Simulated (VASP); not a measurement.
# HfTeSe5 (P4/mmm) in VASP: single point with r2SCAN

Aim: the single point of HfTeSe5 with r2SCAN.

Program: VASP 6.6.1. These are calculated values, not measurements. Logs are shortened: lines on timing, memory, paths and dates and some standing lists are left out, and cuts for length are marked.

## (1) Starting point

It takes space group P4/mmm (No. 123, tetragonal). The conventional cell has a = 4.091 Å, b = 4.091 Å, c = 11.913 Å, α = 90.00°, β = 90.00°, γ = 90.00°. Hf (site symmetry 4/mmm) has 8 Se at 2.77 Å as nearest neighbours. Te (site symmetry 4/mmm) has 4 Se at 2.89 Å as nearest neighbours. Se (site symmetry 2mm) has 2 Hf at 2.77 Å and 4 Se at 2.89 Å as nearest neighbours. Around Se (site symmetry 4/mmm) lie 4 Te at 2.89 Å.

The cell was built by a generator and needn't be a form met in nature.

## (2) Single point, r2SCAN

File INCAR:

```
SYSTEM = HfTeSe5
  PREC = Accurate
  ENCUT = 520
  EDIFF = 1E-6
  ISMEAR = 0
  SIGMA = 0.1
  LREAL = .FALSE.
  LASPH = .TRUE.
  NELM = 150
  ALGO = Normal
  ISIF = 2
  LWAVE = .FALSE.
  LCHARG = .FALSE.
  METAGGA = R2SCAN
  LMIXTAU = .TRUE.
  KPAR = 4
```

File KPOINTS:

```
Automatic mesh
0
G
  8 8 4
  0 0 0
```

File POSCAR:

```
HfTeSe5
1.0
    4.0911700000      0.0000000000      0.0000000000
    0.0000000000      4.0911700000      0.0000000000
    0.0000000000      0.0000000000     11.9132900000
Hf Te Se
1 1 5
Direct
    0.0000000000      0.0000000000      0.5000000000
    0.5000000000      0.5000000000      0.0000000000
    0.0000000000      0.5000000000      0.3434220000
    0.0000000000      0.5000000000      0.6565780000
    0.5000000000      0.0000000000      0.3434220000
    0.5000000000      0.0000000000      0.6565780000
    0.0000000000      0.0000000000      0.0000000000
```

Potentials or basis: VASP PAW PBE potentials, release 64 (Hf_pv, Te, Se).

Run with:

```sh
cat potpaw_PBE.64/Hf_pv/POTCAR potpaw_PBE.64/Te/POTCAR potpaw_PBE.64/Se/POTCAR > POTCAR
mpirun -np 4 vasp_std > vasp.out
```

OUTCAR:

```text
SYSTEM = HfTeSe5
   PREC = Accurate
   ENCUT = 520
   EDIFF = 1E-6
   ISMEAR = 0
   LREAL = .FALSE.
   LASPH = .TRUE.
   NELM = 150
   ISIF = 2
   METAGGA = R2SCAN

 ion  position               nearest neighbor table
   1  0.000  0.000  0.500-   3 2.77   4 2.77   5 2.77   6 2.77   3 2.77   4 2.77   5 2.77   6 2.77

   2  0.500  0.500  0.000-   7 2.89   7 2.89   7 2.89   7 2.89
   3  0.000  0.500  0.343-   1 2.77   1 2.77
   4  0.000  0.500  0.657-   1 2.77   1 2.77
   5  0.500  0.000  0.343-   1 2.77   1 2.77
   6  0.500  0.000  0.657-   1 2.77   1 2.77
   7  0.000  0.000  0.000-   2 2.89   2 2.89   2 2.89   2 2.89

  LATTYP: Found a simple tetragonal cell.
 ALAT       =     4.0911700000
 C/A-ratio  =     2.9119518377

  Lattice vectors:

 A1 = (   4.0911700000,   0.0000000000,   0.0000000000)
 A2 = (   0.0000000000,   4.0911700000,   0.0000000000)
 A3 = (   0.0000000000,   0.0000000000,  11.9132900000)

Analysis of symmetry for initial positions (statically):
=====================================================================
 Subroutine PRICEL returns:
 Original cell was already a primitive cell.

 Routine SETGRP: Setting up the symmetry group for a
 simple tetragonal supercell.

 Subroutine GETGRP returns: Found 16 space group operations
 (whereof 16 operations were pure point group operations)
 out of a pool of 16 trial point group operations.

The static configuration has the point symmetry D_4h.

Analysis of symmetry for dynamics (positions and initial velocities):
=====================================================================
 Subroutine PRICEL returns:
 Original cell was already a primitive cell.

 Routine SETGRP: Setting up the symmetry group for a
 simple tetragonal supercell.

 Subroutine GETGRP returns: Found 16 space group operations
 (whereof 16 operations were pure point group operations)
 out of a pool of 16 trial point group operations.

The dynamic configuration has the point symmetry D_4h.

 Subroutine INISYM returns: Found 16 space group operations
 (whereof 16 operations are pure point group operations),
 and found     1 'primitive' translations

----------------------------------------------------------------------------------------

                                     Primitive cell

  volume of cell :     199.4007

[... 96 lines left out ...]
   ENCUT  =  520.0 eV  38.22 Ry    6.18 a.u.   7.61  7.61 22.15*2*pi/ulx,y,z
   NELM   =    150;   NELMIN=  2; NELMDL= -5     # of ELM steps
   EDIFF  = 0.1E-05   stopping-criterion for ELM
   LREAL  =      F    real-space projection
   EDIFFG = 0.1E-04   stopping-criterion for IOM
   NSW    =      0    number of steps for IOM
   IBRION =     -1    ionic relax: 0-MD 1-quasi-New 2-CG
   NFREE  =      0    steps in history (QN), initial steepest desc. (CG)
   ISIF   =      2    stress and relaxation
   ISYM   =      2    0-nonsym 1-usesym 2-fastsym
   POTIM  = 0.5000    time-step for ionic-motion
   TEBEG  =    0.0;   TEEND  =   0.0 temperature during run
   PSTRESS=    0.0 pullay stress
   NELECT =      46.0000    total number of electrons
   NUPDOWN=      -1.0000    fix difference up-down
   EMIN   =  10.00;   EMAX   =-10.00  energy-range for DOS
   EFERMI =   0.00;   METHOD = LEGACY
   ISMEAR =     0;   SIGMA  =   0.10  broadening in eV -4-tet -1-fermi 0-gaus
   EFERMI_NEDOS =   21; number of points for ismear=-14 and -15
   IALGO  =     38    algorithm
   IMIX   =      4    mixing-type and parameters
     AMIX     =   0.40;   BMIX     =  1.00
     AMIX_MAG =   1.60;   BMIX_MAG =  1.00
  volume/ion in A,a.u.               =      28.49       192.23
  Fermi-wavevector in a.u.,A,eV,Ry     =   1.004042  1.897364 13.716036  1.008100
  Thomas-Fermi vector in A             =   2.136632
   LORBIT       =      0    0 simple, 1 ext, 2 COOP (PROOUT), +10 PAW based schemes
   METAGGA = R2SCAN    functional components
   LHFCALC =     F    Hartree Fock is set to
   AEXX    =    0.0000 exact exchange contribution
   IVDW    =     0    specifies the selected vdW correction
   LEPSILON=     F    determine dielectric tensor
   LRPA    =     F    only Hartree local field effects (RPA)
 non-spin polarized calculation
 Gauss-broadening in eV      SIGMA  =   0.10
  energy-cutoff  :      520.00
  volume of cell :      199.40
 maximum number of plane-waves:      5401
   NGX = 15   NGY = 15   NGZ = 45

 number of electron      46.0000008 magnetization

 Free energy of the ion-electron system (eV)
  ---------------------------------------------------
  ext. energy  EPLUGINS =         0.00000000
  ---------------------------------------------------
  free energy    TOTEN  =      -144.44882384 eV

  energy without entropy =     -144.42732317  energy(sigma->0) =     -144.43807350

 E-fermi :   3.0631     XC(G=0):  -9.3841

 val. band max:        3.0603530991   @ k =   0.3750   0.1250   0.2500
 cond. band min:       3.0691189995   @ k =   0.3750   0.1250   0.5000
 fundamental gap:      0.0087659004
 Fermi energy:         3.0630578768

 k-point     1 :       0.0000    0.0000    0.0000
  band No.  band energies     occupation
      1     -30.0678      2.00000
      2     -30.0632      2.00000
      3     -30.0632      2.00000
      4     -12.6954      2.00000
      5     -12.1571      2.00000
      6     -11.4255      2.00000
[... 709 lines left out ...]
     26       3.7523      0.00000
     27       4.2522      0.00000

 [... further k-points ...]
[... 5 lines left out ...]
  --------------------------------------------------------------------------------------
  -------------------------------------------------------------------------------------
  Total       -0.8974944     -0.8974944     -2.1807551      0.0000000     -0.0000000      0.0000000
  in kB       -7.2113335     -7.2113335    -17.5222837      0.0000000     -0.0000000      0.0000000
  external PRESSURE =     -10.6483169 kB  Pullay stress =       0.0000000 kB

 VOLUME and BASIS-vectors are now :
 -----------------------------------------------------------------------------
  energy-cutoff  :      520.00
  volume of cell :      199.40
      direct lattice vectors                 reciprocal lattice vectors
     4.091170000  0.000000000  0.000000000     0.244428855  0.000000000  0.000000000
     0.000000000  4.091170000  0.000000000     0.000000000  0.244428855  0.000000000
     0.000000000  0.000000000 11.913290000     0.000000000  0.000000000  0.083939869

 POSITION                                       TOTAL-FORCE (eV/Angst)
 -----------------------------------------------------------------------------------
      0.00000      0.00000      5.95664         0.000000     -0.000000      0.000000
      2.04558      2.04558      0.00000         0.000000     -0.000000      0.000000
      0.00000      2.04558      4.09129         0.000000      0.000000      0.161865
      0.00000      2.04558      7.82200         0.000000      0.000000     -0.161865
      2.04558      0.00000      4.09129        -0.000000      0.000000      0.161865
      2.04558      0.00000      7.82200         0.000000     -0.000000     -0.161865
      0.00000      0.00000      0.00000         0.000000     -0.000000      0.000000
 -----------------------------------------------------------------------------------
    total drift:                                0.000000      0.000000      0.000000

  FREE ENERGIE OF THE ION-ELECTRON SYSTEM (eV)
  ---------------------------------------------------
  free  energy   TOTEN  =      -144.4488238360 eV

  energy  without entropy=     -144.4273231665  energy(sigma->0) =     -144.43807350
```

OSZICAR:

```text
N       E                     dE             d eps       ncg     rms          rms(c)
DAV:   1     0.147692020101E+03    0.14769E+03   -0.20651E+04  2470   0.149E+03
DAV:   2    -0.129974851645E+03   -0.27767E+03   -0.27124E+03  3038   0.271E+02
[... 11 lines left out ...]
DAV:  14    -0.144448681431E+03   -0.91807E-03   -0.74198E-04  2605   0.232E-01    0.124E-01
DAV:  15    -0.144448676078E+03    0.53526E-05   -0.26184E-04  2590   0.130E-01    0.253E-02
DAV:  16    -0.144448816747E+03   -0.14067E-03   -0.16426E-04  2568   0.109E-01    0.113E-02
DAV:  17    -0.144448823297E+03   -0.65494E-05   -0.10486E-05  2942   0.268E-02    0.915E-03
DAV:  18    -0.144448822245E+03    0.10519E-05   -0.37671E-06  2438   0.133E-02    0.391E-03
DAV:  19    -0.144448824039E+03   -0.17939E-05   -0.96389E-07  1425   0.881E-03    0.277E-03
DAV:  20    -0.144448823836E+03    0.20271E-06   -0.27115E-07  1413   0.418E-03
   1 F= -.14444882E+03 E0= -.14443807E+03  d E =-.215007E-01
```

Wall time 3.2 min (4 MPI ranks of Intel Xeon 6975P-C (Granite Rapids), shared host); peak memory 0.47 GiB.

What came out:

```yaml
Free_energy: -144.4488 eV
Pressure: -1.1 GPa
Largest_force: 0.162 eV/Å
```

Forces in eV/Å, atoms in the order of the input:
```
Hf   0.000  0.000  0.000
Te   0.000  0.000  0.000
Se   0.000  0.000  0.162
Se   0.000  0.000 -0.162
Se   0.000  0.000  0.162
Se   0.000  0.000 -0.162
Se   0.000  0.000  0.000
```

Levels at points of the mesh, in eV from the Fermi level:
| k point | band 19 | band 20 | band 21 | band 22 | band 23 | band 24 | band 25 | band 26 | band 27 |
| --- | --- | --- | --- | --- | --- | --- | --- | --- | --- |
| (0.00, 0.00, 0.00) | -2.70 | -0.14 | 0.07 | 0.72 | 0.72 | 0.99 | 1.57 | 1.57 | 1.66 |
| (0.50, 0.00, 0.00) | -2.09 | -2.07 | -1.93 | -1.78 | -1.40 | -1.18 | -0.85 | -0.80 | -0.79 |
| (0.50, 0.50, 0.00) | -2.71 | -1.39 | -0.80 | 0.38 | 0.67 | 2.22 | 2.69 | 3.19 | 3.34 |
| (0.00, 0.00, 0.50) | -2.90 | -0.15 | 0.11 | 0.72 | 0.72 | 1.02 | 1.57 | 1.57 | 1.66 |
| (0.50, 0.00, 0.50) | -2.08 | -1.94 | -1.93 | -1.75 | -1.75 | -1.23 | -0.85 | -0.79 | -0.76 |
| (0.50, 0.50, 0.50) | -2.69 | -1.40 | -0.84 | 0.38 | 0.74 | 2.23 | 2.69 | 3.19 | 3.34 |

Caveat: the bands computed are all filled at some k points, so no gap is given; the PAW data sets were made with another functional, which shifts forces and pressure a little. The run has no spin-orbit coupling, so splittings on Hf, Te are missing.

A closer look at the VASP input:

There is a warning in the output of the VASP run above:

```
Your highest band is occupied at some k-points! Unless you are
performing a calculation for an insulator or semiconductor, without
unoccupied bands, you have included TOO FEW BANDS!! Please increase
the parameter NBANDS in file INCAR to ensure that the highest band
is unoccupied at all k-points. It is always recommended to include
a few unoccupied bands to accelerate the convergence of
molecular-dynamics runs (even for insulators or semiconductors),
since the presence of unoccupied bands improves wavefunction
prediction and helps to suppress 'band-crossings'.
```

With 27 bands the highest one wasn't always empty. A run without an empty band can't tell whether further states should be occupied, and if they should, its results are off.

So the calculation was run again with this line in the INCAR, all else as before:

```
NBANDS = 38
```

The warning no longer appears.

|  | first run | second run |
| --- | --- | --- |
| energy per atom, σ → 0 (eV) | -20.6340 | -20.6340 |
| pressure (GPa) | -1.06 | -1.03 |
| largest force on an atom (eV/Å) | 0.162 | 0.162 |

Here the values hardly move, which could only be known by checking.

Both runs used VASP 6.6.1, the later one in a build with local bug fixes. The second took 8.4 min on one core of an Intel Xeon 6975P-C, on a shared host.
